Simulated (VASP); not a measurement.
# Native point defects of ZrB2, part 8 of 8

Wanted: a map of the native defects of ZrB2, all in one supercell and at one level. The start is a cell from a database of measured crystal structures.

VASP 6.6.1, plane waves and PAW; the level of theory is named at each step.

So far, formation energy of the neutral defect (eV): step 7 (energies of this defect, 53 atoms, defect vacancy, element Zr) 5.55; step 9 (this defect's formation energies, 53 atoms, defect vacancy, element B) 3.23; step 13 (energies of this defect, 54 atoms, defect substitution, element Zr) 8.77.

### 14. The defect cell, 55 atoms, defect interstitial Zr

This step: PBE; plane waves and PAW (Zr_sv, B) (VASP 6.6.1).

System of this step: Zr19B36. The cell holds 55 atoms: 19 Zr and 36 B. Cell: a = 9.524 Å, b = 9.524 Å, c = 7.077 Å, α = 90.0°, β = 90.0°, γ = 120.0°. It derives from ZrB2. Nearest the centre at fractional (0.000, 0.000, 0.250): Zr19 at 0.00 Å, Zr1 at 1.77 Å, Zr2 at 1.77 Å, B20 at 1.83 Å, B54 at 1.83 Å, B38 at 1.83 Å, B36 at 1.83 Å, B42 at 1.83 Å.

The input, INCAR:

```
SYSTEM = Zr19B36
PREC = Normal
ENCUT = 320
EDIFF = 1E-05
NELM = 120
ISMEAR = 1
SIGMA = 0.2
LREAL = Auto
ALGO = Fast
GGA = PE
NBANDS = 208
LASPH = .TRUE.
LORBIT = 11
LWAVE = .FALSE.
LCHARG = .TRUE.
KPAR = 4
NCORE = 2
IBRION = 2
NSW = 50
ISIF = 2
EDIFFG = -0.03
POTIM = 0.4
MAXMIX = 40
ISYM = 2
```

The input, POSCAR:

```
Zr19B36
1.0
    9.5242072161      0.0000000000      0.0000000000
   -4.7621036082      8.2482054000      0.0000000000
    0.0000000000      0.0000000000      7.0767205454
Zr B
19 36
Direct
    0.0000000000      0.0000000000      0.0000000000
    0.0000000000      0.0000000000      0.5000000000
    0.0000000000      0.3333333300      0.0000000000
    0.0000000000      0.3333333300      0.5000000000
    0.0000000000      0.6666666700      0.0000000000
    0.0000000000      0.6666666700      0.5000000000
    0.3333333300      0.0000000000      0.0000000000
    0.3333333300      0.0000000000      0.5000000000
    0.3333333300      0.3333333300      0.0000000000
    0.3333333300      0.3333333300      0.5000000000
    0.3333333300      0.6666666700      0.0000000000
    0.3333333300      0.6666666700      0.5000000000
    0.6666666700      0.0000000000      0.0000000000
    0.6666666700      0.0000000000      0.5000000000
    0.6666666700      0.3333333300      0.0000000000
    0.6666666700      0.3333333300      0.5000000000
    0.6666666700      0.6666666700      0.0000000000
    0.6666666700      0.6666666700      0.5000000000
    0.0000000000      0.0000000000      0.2500000000
    0.2222222200      0.1111111100      0.2500000000
    0.2222222200      0.1111111100      0.7500000000
    0.2222222200      0.4444444400      0.2500000000
    0.2222222200      0.4444444400      0.7500000000
    0.2222222200      0.7777777800      0.2500000000
    0.2222222200      0.7777777800      0.7500000000
    0.5555555600      0.1111111100      0.2500000000
    0.5555555600      0.1111111100      0.7500000000
    0.5555555600      0.4444444400      0.2500000000
    0.5555555600      0.4444444400      0.7500000000
    0.5555555600      0.7777777800      0.2500000000
    0.5555555600      0.7777777800      0.7500000000
    0.8888888900      0.1111111100      0.2500000000
    0.8888888900      0.1111111100      0.7500000000
    0.8888888900      0.4444444400      0.2500000000
    0.8888888900      0.4444444400      0.7500000000
    0.8888888900      0.7777777800      0.2500000000
    0.8888888900      0.7777777800      0.7500000000
    0.1111111100      0.2222222200      0.2500000000
    0.1111111100      0.2222222200      0.7500000000
    0.1111111100      0.5555555600      0.2500000000
    0.1111111100      0.5555555600      0.7500000000
    0.1111111100      0.8888888900      0.2500000000
    0.1111111100      0.8888888900      0.7500000000
    0.4444444400      0.2222222200      0.2500000000
    0.4444444400      0.2222222200      0.7500000000
    0.4444444400      0.5555555600      0.2500000000
    0.4444444400      0.5555555600      0.7500000000
    0.4444444400      0.8888888900      0.2500000000
    0.4444444400      0.8888888900      0.7500000000
    0.7777777800      0.2222222200      0.2500000000
    0.7777777800      0.2222222200      0.7500000000
    0.7777777800      0.5555555600      0.2500000000
    0.7777777800      0.5555555600      0.7500000000
    0.7777777800      0.8888888900      0.2500000000
    0.7777777800      0.8888888900      0.7500000000
```

The input, KPOINTS:

```
Automatic mesh
0
Gamma
3 3 3
0 0 0
```

Potentials, in the order of the species: Zr_sv and B (PBE family, release 64).

On the command line:

```sh
$ mpirun -np 8 vasp_std
```

Log:

```text
[banner, memory and clock lines left out]
running    8 mpi-ranks, on    1 nodes
[...]
LDA part: xc-table for (Slater+PW92), standard interpolation
|                                                                             |
|           W    W    AA    RRRRR   N    N  II  N    N   GGGG   !!!           |
|           W    W   A  A   R    R  NN   N  II  NN   N  G    G  !!!           |
|           W    W  A    A  R    R  N N  N  II  N N  N  G       !!!           |
|           W WW W  AAAAAA  RRRRR   N  N N  II  N  N N  G  GGG   !            |
|           WW  WW  A    A  R   R   N   NN  II  N   NN  G    G                |
|           W    W  A    A  R    R  N    N  II  N    N   GGGG   !!!           |
|                                                                             |
|     The distance between some ions is very small. Please check the          |
|     nearest-neighbor list in the OUTCAR file.                               |
|     I HOPE YOU KNOW WHAT YOU ARE DOING!                                     |
|                                                                             |

 POSCAR, INCAR and KPOINTS ok, starting setup
[...]
entering main loop
       N       E                     dE             d eps       ncg     rms          rms(c)
DAV:   1     0.228106936870E+04    0.22811E+04   -0.13123E+05  2496   0.113E+03
DAV:   2    -0.236082535543E+03   -0.25172E+04   -0.24231E+04  2888   0.374E+02
DAV:   3    -0.456493693002E+03   -0.22041E+03   -0.21705E+03  3744   0.912E+01
DAV:   4    -0.474019731506E+03   -0.17526E+02   -0.17470E+02  3696   0.213E+01
[...]
RMM:  52    -0.417422754627E+03   -0.91387E-05   -0.11350E-04  1620   0.117E-02    0.164E-01
RMM:  53    -0.417422764921E+03   -0.10295E-04   -0.10899E-04  1687   0.116E-02    0.166E-01
RMM:  54    -0.417422772367E+03   -0.74463E-05   -0.98456E-05  1654   0.112E-02
   1 F= -.41742277E+03 E0= -.41742403E+03  d E =-.417423E+03
[...]
N       E                     dE             d eps       ncg     rms          rms(c)
DAV:   1     0.498697560813E+02    0.46729E+03   -0.13256E+04  3256   0.162E+02    0.663E+02
|                                                                             |
|     EEEEEEE  RRRRRR   RRRRRR   OOOOOOO  RRRRRR      ###     ###     ###     |
|     E        R     R  R     R  O     O  R     R     ###     ###     ###     |
|     E        R     R  R     R  O     O  R     R     ###     ###     ###     |
|     EEEEE    RRRRRR   RRRRRR   O     O  RRRRRR       #       #       #      |
|     E        R   R    R   R    O     O  R   R                               |
|     E        R    R   R    R   O     O  R    R      ###     ###     ###     |
|     EEEEEEE  R     R  R     R  OOOOOOO  R     R     ###     ###     ###     |
|                                                                             |
|     ERROR FEXCP: supplied Exchange-correletion table                        |
|      is too small, maximal index : 6903                                     |
|                                                                             |
|       ---->  I REFUSE TO CONTINUE WITH THIS SICK JOB ... BYE!!! <----       |
|                                                                             |

1
1
1
1
1
1
1
1
```

The job ended after 85 s (8 MPI ranks of Intel Xeon 6975P-C (Granite Rapids), shared host).

The run ended with an error.

VASP's message: “ERROR FEXCP: supplied Exchange-correletion table is too small, maximal index : 6903”. No number of this run is used.

### 15. All defects in both limits

This step: native point defects, PBE; plane waves and PAW (VASP 6.6.1).

Derived from the runs above.

Neutral cells; the limits come from the host's formation enthalpy alone. Formation energies:

```csv
defect,charge,"formation energy, Zr-rich (eV)","formation energy, B-rich (eV)"
Zr vacancy,0,5.554,2.506
B vacancy,0,1.709,3.233
Zr on the B site,0,9.828,14.4
B on the Zr site,0,10.29,5.719
```

### 16. What came out

| Quantity | Value |
| --- | --- |
| host formation enthalpy | -1.02 eV/atom |

In words: In the Zr-rich limit the cheapest defect is the B vacancy, at 1.71 eV. In the B-rich limit the cheapest defect is the Zr vacancy, at 2.51 eV. Not obtained, since the runs crashed, ran out of time or did not converge: interstitial Zr, charge 0. The supercell of 54 atoms is small. Potential shifts are not applied, only the charges listed were run, and a negative energy can also mean that the host's structure gives way. Each defect was run on one site, no other kinds were tried, and all belong to one structure, the phase of space group P6/mmm. The limits are set by the pure elements; where other compounds of the two lie between, the true range is narrower and the order of defects can differ.

### Getting the failed run to converge

The relaxation in step 14 stopped with an error:

```text
|     ERROR FEXCP: supplied Exchange-correletion table                        |
|      is too small, maximal index : 6903                                     |
```

The new tries, beside the failed run:

| run | outcome | wall time |
| --- | --- | --- |
| first run | stopped with an error | 85 s |
| the same settings | stopped with an error | 4.5 min |
| a shorter trial step for the ions | converged after 18 ionic steps | 19 min |

The first run was on 8 MPI ranks of Intel Xeon 6975P-C (Granite Rapids), shared host. The new runs used another build of VASP 6.6.1, on 8 MPI ranks of AMD EPYC (Zen 3) in a virtual machine, shared host. The input that worked differs from the first in these lines:

```diff
-POTIM = 0.4
+POTIM = 0.1
```

Started by `mpirun -np 8 vasp_std`, it ends with:

```text
RMM:   3    -0.440289327454E+03   -0.36197E-04   -0.11709E-04  2512   0.178E-02    0.188E-02
RMM:   4    -0.440289316293E+03    0.11161E-04   -0.34428E-05  1768   0.867E-03    0.617E-03
RMM:   5    -0.440289307614E+03    0.86797E-05   -0.10689E-05  1519   0.495E-03
  18 F= -.44028931E+03 E0= -.44027493E+03  d E =-.359017E-03
 trial-energy change:   -0.000359  1 .order   -0.000365   -0.000499   -0.000231
 step:   4.5020(harm=  4.5020)  dis= 0.00324  next Energy=  -440.289414 (dE=-0.465E-03)
 reached required accuracy - stopping structural energy minimisation
```

Among its results: energy -440.2749 eV; no gap; pressure 14.37 GPa.

[Lines on the potential files, build, host, timing and source positions are cut from VASP's logs without a mark.]

[Logs are printed without paths, hosts, clocks, repeated set-up lines and the standing remarks that a program may print on its own settings, such as how far it seeks lower states.]

[Hosts, paths, dates, database ids (printed as entryN), source tags and the programs' standing remarks are cut or masked in the printed files.]

[Runs that stopped without an error message from VASP are left out.]

[In band tables of VASP the shares of atoms and orbitals are scaled to a sum of 1 inside the atoms' spheres.]
